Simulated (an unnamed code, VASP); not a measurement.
## ZrS in VASP and in the unnamed code

```
Zr S
1.0
     0.00000    2.62500    2.62500
     2.62500    0.00000    2.62500
     2.62500    2.62500    0.00000
Zr S
1 1
Direct
  0.00000 0.00000 0.00000
  0.50000 0.50000 0.50000
```

Alike in both runs: task relaxation of cell and atoms; functional PBEsol; k mesh 4 × 4 × 4; occupations gaussian, width 0.1 eV; no spin polarisation.

|  | VASP | unnamed code |
| --- | --- | --- |
| version | VASP 6.6.1 | unnamed code |
| potentials or method | VASP PAW PBE potentials, release 64 (Zr_sv, S) | scalar-relativistic, plane waves, PAW |
| plane-wave cutoff (eV) | 600 | 420 |
| valence electrons in the cell | 18 | 18 |

|  | VASP | unnamed code | unnamed code less VASP |
| --- | --- | --- | --- |
| gap on the k mesh at the Fermi level, each at its own relaxed structure (eV) | none | none | - |
| relaxed volume (Å³/atom) | 17.20 | 17.17 | -0.025 |
| relaxed cell length with the largest relative difference (Å) | 3.650 | 3.649 | -0.0018 |
| energy change over the relaxation (meV/atom) | -19 | -21 | -1.5 |

A gap of «none» marks a metal or a gap that the smearing closes.

Caveats: the k mesh is coarse (spacing up to 0.52 Å⁻¹), so the values aren't converged; the bands computed are all filled at some k points, so no gap is given; the PAW data sets were made with another functional, which shifts forces and pressure a little (VASP).

How long it took:

- unnamed code: 1.6 s of wall time on 1 thread of an Intel Xeon 6975P-C (Granite Rapids), started by `dft run input.yaml --threads 1 --pin off --max-ram 2560MiB --backend cpu --events-out ev --progress --plain --runs-dir out`.

Each time is that of a single run on a host shared with other jobs, which can slow it. The unnamed code's time covers its whole relaxation, of 5 steps. The unnamed code was a development build. These times show the scale of the cost.

Refining the calculation:

The output of the VASP run above holds a warning:

```
Your highest band is occupied at some k-points! Unless you are
performing a calculation for an insulator or semiconductor, without
unoccupied bands, you have included TOO FEW BANDS!! Please increase
the parameter NBANDS in file INCAR to ensure that the highest band
is unoccupied at all k-points. It is always recommended to include
a few unoccupied bands to accelerate the convergence of
molecular-dynamics runs (even for insulators or semiconductors),
since the presence of unoccupied bands improves wavefunction
prediction and helps to suppress 'band-crossings'.
```

With 13 bands the highest one wasn't always empty. A run without an empty band can't tell whether further states should be occupied, and if they should, its results are off.

The run was repeated with this line in the INCAR, all else as before:

```
NBANDS = 19
```

The warning no longer appears.

|  | first run | second run |
| --- | --- | --- |
| relaxed volume per atom (Å³) | 17.20 | 17.20 |
| relaxed length of the first cell vector (Å) | 3.650 | 3.650 |

Here the values hardly move, which could only be known by checking.

Both runs used VASP 6.6.1, the later one in a build with local bug fixes.
